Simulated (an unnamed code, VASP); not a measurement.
# K2ScZnC6N6: VASP beside the unnamed code

```
K Sc Zn C N
1.0
     0.00000    5.60547    5.60547
     5.60547    0.00000    5.60547
     5.60547    5.60547    0.00000
K Sc Zn C N
2 1 1 6 6
Cartesian
  2.8027 2.8027 2.8027
  8.4082 8.4082 8.4082
  0.0000 0.0000 0.0000
  5.6055 5.6055 5.6055
  2.3040 5.6055 5.6055
  5.6055 2.3040 5.6055
  5.6055 5.6055 2.3040
  8.9069 5.6055 5.6055
  5.6055 8.9069 5.6055
  5.6055 5.6055 8.9069
  3.4781 5.6055 5.6055
  5.6055 3.4781 5.6055
  5.6055 5.6055 3.4781
  7.7328 5.6055 5.6055
  5.6055 7.7328 5.6055
  5.6055 5.6055 7.7328
```

Alike in both runs: functional PBE; k mesh 4 × 4 × 4; occupations gaussian, width 0.1 eV; no spin polarisation.

The unnamed code relaxed the structure, and its values are those at the end. VASP's run is a single point on that final structure, the one shown.

|  | VASP | unnamed code |
| --- | --- | --- |
| version | VASP 6.6.1 | unnamed code |
| potentials or method | VASP PAW PBE potentials, release 64 (K_sv, Sc_sv, Zn, C_h, N_h), cutoff 1330 eV | scalar-relativistic, plane waves, PAW |
| valence electrons in the cell | 95 | 95 |

VASP gave:

| Quantity | Value |
| --- | --- |
| gap on the k mesh at the Fermi level (eV) | none |
| pressure (GPa) | 0.0 |
| rms of the force components (eV/Å) | 0.008 |

Task: Estimate the unnamed code's values.

Result: gap on the k mesh at the Fermi level (eV): none; pressure (GPa): 0.2; rms of the force components (eV/Å): 0.005.

A gap of «none» marks a metal or a gap that the smearing closes. With one functional, cell and mesh, what is left measures potentials, basis and numerics.

Refining the calculation:

A setting needs another look in the VASP run above. LREAL = Auto evaluates the projectors on a real-space grid. That approximation is meant to save time in large cells, and LREAL = .FALSE. avoids its error.

So the calculation was run again with this line in the INCAR, all else as before:

```
LREAL = .FALSE.
```

|  | first run | second run |
| --- | --- | --- |
| energy per atom, σ → 0 (eV) | -7.2125 | -7.2098 |
| pressure (GPa) | 0.02 | 0.26 |

With the change the energy per atom rises by 0.0027 eV and the pressure rises by 0.24 GPa. As far as this setting goes, the second run's values are the better ones. The other settings and the input cell are as before, and weren't tested.

Both runs used VASP 6.6.1, the later one in a build with local bug fixes that don't change this comparison.

The programs were launched with these commands:

- VASP: `mpirun -np 1 vasp_std > vasp.out`
- unnamed code: `dft run input.yaml --threads 1 --pin off --max-ram 2560MiB --backend cpu --events-out ev --progress --plain --runs-dir out`
